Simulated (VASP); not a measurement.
# How thick must a slab of Ru(0001) be?, part 3 of 3

Aim: follow surface energy, work function and relaxation of Ru(0001) with the number of layers.

VASP 6.6.1; PBE; plane waves and PAW (Ru).

So far. Step 19 (The vacuum level, layers 11): The vacuum level lies 4.97 eV above the Fermi level at the upper face; both faces agree, as the slab has next to no dipole. Step 20 (Relaxing the slab, layers 12): The run ended after 9 ionic steps, 0.071 eV below its first step, once the forces on the free atoms met EDIFFG = -0.01.

## 21. The vacuum level, layers 12 (continued)

The planar average of the electrostatic potential oscillates, so the rows of the table below give means over windows of 2.14 Å about each position, cut where the curve ends. Its maxima inside the range that stand out by 2 % of the span (Å: eV): 8.6: -2.98, 10.7: -1.81, 12.8: -1.55, 15.0: -1.77, 17.1: -1.78, 19.3: -1.68, 21.4: -1.78, 23.5: -1.77, 25.7: -1.55, 27.8: -1.81, 30.0: -2.98. Its minima: 7.6: -21.3, 9.6: -21.9, 11.8: -21.7, 13.9: -21.7, 16.0: -21.7, 18.2: -21.7, 20.3: -21.7, 22.5: -21.7, 24.6: -21.7, 26.7: -21.7, 28.9: -21.9, 30.9: -21.3.

Zero at the Fermi level. Planar average of the electrostatic potential against height; means over each step:

```csv
height (Å),planar average of the electrostatic potential (eV)
1.07,4.97
3.21,4.97
5.35,4.32
7.49,-12.0
9.63,-12.7
11.77,-12.4
13.91,-12.4
16.05,-12.4
18.19,-12.4
20.33,-12.4
22.47,-12.4
24.61,-12.4
26.75,-12.4
28.89,-12.7
31.03,-12.0
33.17,4.34
35.31,4.97
37.45,4.97
```

The vacuum level lies 4.97 eV above the Fermi level at the upper face; both faces agree, as the slab has next to no dipole.

The program found no field-free point at its default tolerance, but its printed level agrees with the flat part of the planar average.

## 22. Relaxing the slab, layers 14

System of this step: Ru(0001). The cell holds 14 atoms: 14 Ru. Cell: a = 2.717 Å, b = 2.717 Å, c = 42.784 Å, α = 90.0°, β = 90.0°, γ = 60.0°. It derives from Ru. 14 layers of hcp Ru, cut at this functional's lattice. Vacuum lies along c.

Contents of INCAR:

```
SYSTEM = Ru
PREC = Normal
ENCUT = 320
EDIFF = 1E-06
NELM = 120
ISMEAR = 1
SIGMA = 0.15
LREAL = Auto
ALGO = Fast
GGA = PE
NBANDS = 70
LASPH = .TRUE.
LORBIT = 11
LWAVE = .FALSE.
LCHARG = .FALSE.
KPAR = 4
IBRION = 2
NSW = 50
ISIF = 2
EDIFFG = -0.01
POTIM = 0.4
MAXMIX = 40
```

Contents of POSCAR:

```
Ru
1.0
    2.7165857857      0.0000000000      0.0000000000
    1.3582928928      2.3526323020      0.0000000000
    0.0000000000      0.0000000000     42.7843071623
Ru
14
Direct
    0.6666666700      0.6666666700      0.1752979200
    0.0000000000      0.0000000000      0.2252520900
    0.6666666700      0.6666666700      0.2752062500
    0.0000000000      0.0000000000      0.3251604200
    0.6666666700      0.6666666700      0.3751145800
    0.0000000000      0.0000000000      0.4250687500
    0.6666666700      0.6666666700      0.4750229200
    0.0000000000      0.0000000000      0.5249770800
    0.6666666700      0.6666666700      0.5749312500
    0.0000000000      0.0000000000      0.6248854200
    0.6666666700      0.6666666700      0.6748395800
    0.0000000000      0.0000000000      0.7247937500
    0.6666666700      0.6666666700      0.7747479100
    0.0000000000      0.0000000000      0.8247020800
```

Contents of KPOINTS:

```
Automatic mesh
0
Gamma
15 15 1
0 0 0
```

The projector-augmented-wave data sets are Ru (PBE family, release 64).

Run with:

```
$ mpirun -np 4 vasp_std
```

Elapsed: 12 min, on 4 MPI ranks of AMD EPYC 7R43, shared host; peak memory 1.1 GiB; 48 min of CPU time.

The run ended after 14 ionic steps, 0.072 eV below its first step, once the forces on the free atoms met EDIFFG = -0.01.

## 23. The vacuum level, layers 14

INCAR: that of step 22 with these lines changed.

```diff
@@ -16,7 +16,6 @@
 KPAR = 4
-IBRION = 2
-NSW = 50
-ISIF = 2
-EDIFFG = -0.01
-POTIM = 0.4
-MAXMIX = 40
+IDIPOL = 3
+LDIPOL = .TRUE.
+DIPOL = 0.5 0.5 0.5
+LVHAR = .TRUE.
+LVACPOTAV = .TRUE.
```

Contents of POSCAR:

```
Ru
1.0
    2.7165857857      0.0000000000      0.0000000000
    1.3582928928      2.3526323020      0.0000000000
    0.0000000000      0.0000000000     42.7843071623
Ru
14
Direct
    0.6666666700      0.6666666700      0.1765818302
    0.0000000000      0.0000000000      0.2245559182
    0.6666666700      0.6666666700      0.2745934851
    0.0000000000      0.0000000000      0.3250843573
    0.6666666700      0.6666666700      0.3750019037
    0.0000000000      0.0000000000      0.4248791318
    0.6666666700      0.6666666700      0.4749674257
    0.0000000000      0.0000000000      0.5250325743
    0.6666666700      0.6666666700      0.5751208682
    0.0000000000      0.0000000000      0.6249980963
    0.6666666700      0.6666666700      0.6749156427
    0.0000000000      0.0000000000      0.7254065149
    0.6666666700      0.6666666700      0.7754440818
    0.0000000000      0.0000000000      0.8234181698
```

KPOINTS is that of step 22.

Run with:

```
$ mpirun -np 4 vasp_std
```

Elapsed: 8.3 min, on 4 MPI ranks; peak memory 0.98 GiB.

This run ends 0.129 eV above the last step of the relaxation at the same geometry, so it did not reach the same electronic state, and its levels are doubtful.

The vacuum level lies 4.96 eV above the Fermi level at the upper face; both faces agree, as the slab has next to no dipole.

The program found no field-free point at its default tolerance, but its printed level agrees with the flat part of the planar average.

## 24. All thicknesses together

This step: a metal face over its thickness, PBE; plane waves and PAW (VASP 6.6.1).

No new run; the numbers come from the runs before.

This step gave:

```yaml
slope_energy_per_layer: -9.254 eV
surface_energy_from_the_fit: 2.611 J/m²
```

Symmetric slabs, all atoms free; energies from the ends of the relaxations. Thickness series, by row:

| layers | slab energy plus 8.8 eV a layer (eV) | surface energy from the bulk run (J/m²) | work function (eV) | change of the top spacing (%) |
| --- | --- | --- | --- | --- |
| 4 | 0.299 | 2.647 | 5.008 | -3.299 |
| 5 | -0.168 | 2.629 | 4.931 | -3.616 |
| 6 | -0.6621 | 2.578 | 5.013 | -4.078 |
| 7 | -1.096 | 2.602 | 4.978 | -3.964 |
| 8 | -1.551 | 2.599 | 4.956 | -3.829 |
| 10 | -2.463 | 2.593 | 4.965 | -4.039 |
| 11 | -2.921 | 2.586 | 4.968 | -3.871 |
| 12 | -3.364 | 2.599 | 4.969 | -3.989 |
| 14 | -4.292 | 2.572 | 4.958 | -3.964 |

The third column takes -9.2531 eV an atom from the bulk run, over twice the area of 6.391 Å². The fit needs no bulk run: the intercept of energy against layers is twice the area times the surface energy.

## 25. Results

```
surface energy from the fit : 2.61 J/m²
slope energy per layer      : -9.25 eV
```

What this shows: A straight line through the slab energies from 7 to 12 layers gives a surface energy of 2.61 J/m² for Ru(0001); with one or two rows fewer at either end it runs from 2.56 to 2.63. Its slope differs from the bulk run's energy by -1.2 meV a layer, and the value counted from the bulk run goes from 2.65 J/m² at 4 layers to 2.60 at 12. Over the series the work function lies between 4.93 and 5.01 eV, and the top spacing changes by -4.1 to -3.3 %. Slabs of more than 12 layers ran with LREAL = Auto and the others without, so they are kept out of the line. No row is given for 9 layers, where a run failed. The top spacing is counted from the bulk run's spacing, and the inner spacings of a slab can differ from that too. Swings with thickness mix quantum size effects with the sampling of the mesh and the force threshold. A static run ended above the relaxation before it, so the levels read from it are doubtful. In 9 of the runs the program warns that the highest band is occupied, so too few bands may distort their numbers, and shifts that rest on them are no clean test of a setting.

## A check: too few bands

The main run discussed here is from an earlier part, so its input isn't shown above.

The log of the work-function run of Ru at PBE with 8 atoms has this warning:

```text
 -----------------------------------------------------------------------------
|                                                                             |
|               ----> ADVICE to this user running VASP <----                  |
|                                                                             |
|     Your highest band is occupied at some k-points! Unless you are          |
|     performing a calculation for an insulator or semiconductor, without     |
|     unoccupied bands, you have included TOO FEW BANDS!! Please increase     |
|     the parameter NBANDS in file INCAR to ensure that the highest band      |
|     is unoccupied at all k-points. It is always recommended to include      |
|     a few unoccupied bands to accelerate the convergence of                 |
|     molecular-dynamics runs (even for insulators or semiconductors),        |
|     since the presence of unoccupied bands improves wavefunction            |
|     prediction and helps to suppress 'band-crossings'.                      |
|                                                                             |
 -----------------------------------------------------------------------------
```

With 40 bands, the top one's occupation isn't zero at some k points. With no empty band above it, the run can't tell whether further states should be occupied. If they should, the Fermi level and all that follows from it are off.

The log of the same run has this warning:

```text
 -----------------------------------------------------------------------------
|                                                                             |
|           W    W    AA    RRRRR   N    N  II  N    N   GGGG   !!!           |
|           W    W   A  A   R    R  NN   N  II  NN   N  G    G  !!!           |
|           W    W  A    A  R    R  N N  N  II  N N  N  G       !!!           |
|           W WW W  AAAAAA  RRRRR   N  N N  II  N  N N  G  GGG   !            |
|           WW  WW  A    A  R   R   N   NN  II  N   NN  G    G                |
|           W    W  A    A  R    R  N    N  II  N    N   GGGG   !!!           |
|                                                                             |
|     Did not find any points to average over, which means that no vacuum     |
|     field-free region was found. Please increase the size of  your cell     |
|     in the dimension of the dipole correction to obtain accurate            |
|     workfunction values.                                                    |
|                                                                             |
 -----------------------------------------------------------------------------
```

Levels are measured from the potential in the vacuum, so it has to be flat there. Widening the vacuum shows whether it was wide enough.

The rerun has more bands and has 16 Å more vacuum, with the slab unchanged. Changes to INCAR:

```diff
-NBANDS = 40
+NBANDS = 64
```

The runs side by side:

| run | bands | cell height (Å) | work function, upper face (eV) | wall time |
| --- | --- | --- | --- | --- |
| first run | 40 | 30.0 | 4.956 | 67 s |
| the same again | 40 | 30.0 | 4.956 | 34 s |
| test | 56 | 38.0 | 4.963 | 51 s |
| rerun | 64 | 46.0 | 4.963 | 54 s |

The last two rows agree within 0.001 eV, so these results are converged in these settings to about that. The warning on the bands is gone from the rerun's log. The rerun's log still has the warning on the vacuum. The first run was on 4 MPI ranks of AMD EPYC 7R43 (Zen 3), shared host. The new runs used another build of VASP 6.6.1, on 4 MPI ranks of AMD EPYC (Zen 5) in a virtual machine, shared host.

The same test was made on these other runs of the study:

| run | quantity | first | rerun | wall time, on various hosts |
| --- | --- | --- | --- | --- |
| PBE work-function run, third cell vector 25.686 Å | work function, upper face (eV) | 5.013 | 5.014 | 37 s (4 ranks) → 40 s (4 ranks) |
| PBE work-function run, third cell vector 27.824 Å | work function, upper face (eV) | 4.978 | 4.978 | 58 s (4 ranks) → 37 s (4 ranks) |
| PBE work-function run, third cell vector 34.235 Å | work function, upper face (eV) | 4.965 | 4.967 | 86 s (4 ranks) → 2.3 min (4 ranks) |

The work function at the upper face goes from 4.956 to 4.963 eV (+0.2 %). The other numbers above are still those of the first settings.

[Lines on the potential files, build, host, timing and source positions are cut from VASP's logs without a mark.]

[Logs are printed without paths, hosts, clocks, repeated set-up lines and the standing remarks that a program may print on its own settings, such as how far it seeks lower states.]

[Hosts, paths, dates, database ids (printed as entryN), source tags and the programs' standing remarks are cut or masked in the printed files.]

[Runs that stopped without an error message from VASP are left out.]

[In band tables of VASP the shares of atoms and orbitals are scaled to a sum of 1 inside the atoms' spheres.]
